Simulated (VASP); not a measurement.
A run of VASP 6.6.1 is set up as follows.

The input INCAR:

```
SYSTEM = MgAl6N8
PREC = Accurate ; ENCUT = 520
EDIFF = 1E-6 ; ISMEAR = -1
SIGMA = 0.05 ; LREAL = Auto
LASPH = .TRUE. ; NELM = 120
ALGO = Normal ; ISIF = 2
LWAVE = .FALSE. ; LCHARG = .TRUE.
GGA = PE ; LELF = .TRUE.
LVHAR = .TRUE. ; NBANDS = 47
GGA_COMPAT = .FALSE.
```

KPOINTS

```
regular mesh
0
G
  2 2 2
  0 0 0
```

File POSCAR:

```
MgAl6N8
1.0
   -3.1100000000     -5.3866780000      0.0000000000
    4.6650000000     -2.6933390000      0.0000000000
    0.0000000000      0.0000000000      4.9800000000
Al N Mg
6 8 1
Direct
    0.4878885280      0.6803931508     -0.0032130391
    0.2436011088      0.1253899489      0.0388698759
    0.2484771419      0.8343384838      0.4992804212
    0.0035504297      0.6739807327      0.0008671166
    0.0113940562      0.3391728537      0.4981919398
    0.7541404009      0.8226990480      0.4967543034
    0.4975950996      0.6975168240      0.3602550675
    0.3554426051      0.3892680532      0.8635522974
    0.2420620314      0.1565883079      0.3870850580
    0.2426455286      0.8440063413      0.8691744902
    0.0061304037      0.6636014409      0.3686974907
    0.1274979689      0.3849821069      0.8558520810
    0.7736430508      0.1570820336      0.4776920877
    0.7473635223      0.7208072838      0.8480163777
    0.5085681241      0.3435067206      0.4949244321
```

Potentials or basis: VASP PAW PBE potentials, release 64 (Al, N, Mg_sv).

Launch:

```sh
$ cat potpaw_PBE.64/Al/POTCAR potpaw_PBE.64/N/POTCAR potpaw_PBE.64/Mg_sv/POTCAR > POTCAR
$ mpirun -np 1 vasp_std > vasp.out
```

What does it give for the band gap on the k mesh?

Zero (band 34 reaches 5.00 eV, above the bottom of band 35 at 4.73 eV).

Estimate the largest force.

0.117 eV/Å.

Forces in eV/Å, atoms in the order of the input:
```
Al  -0.003  0.016 -0.007
Al   0.015  0.006  0.001
Al  -0.004 -0.001  0.000
Al  -0.021 -0.002  0.008
Al   0.006 -0.021  0.015
Al   0.006  0.003  0.003
N    0.027 -0.018 -0.008
N   -0.037 -0.110  0.016
N   -0.003  0.028 -0.003
N   -0.019 -0.002 -0.008
N    0.004 -0.003 -0.002
N    0.059  0.097 -0.013
N   -0.040  0.000 -0.001
N    0.007  0.011 -0.003
Mg   0.004 -0.005  0.002
```

Caveat: the k points lie up to 0.63 Å⁻¹ apart.

Checking the settings:

A setting needs another look in the VASP run above. ENCUT = 520 eV leaves little margin over the default cutoff (ENMAX) of the Mg_sv potential. An incomplete basis shows most in the stress, where it acts as a false pressure (Pulay stress), and so also in a relaxed cell. The usual choice for stresses is about 1.3 times the largest ENMAX.

The run was repeated with this line in the INCAR, and nothing else changed:

```
ENCUT = 650
```

|  | first run | second run |
| --- | --- | --- |
| pressure (GPa) | 18.93 | 18.97 |
| largest force on an atom (eV/Å) | 0.117 | 0.116 |

Here the values hardly move, which could only be known by checking.

Both runs used VASP 6.6.1, the later one in a build with local bug fixes that don't change this comparison. The second took 100 s on one core of an Intel Xeon 6975P-C, on a shared host.
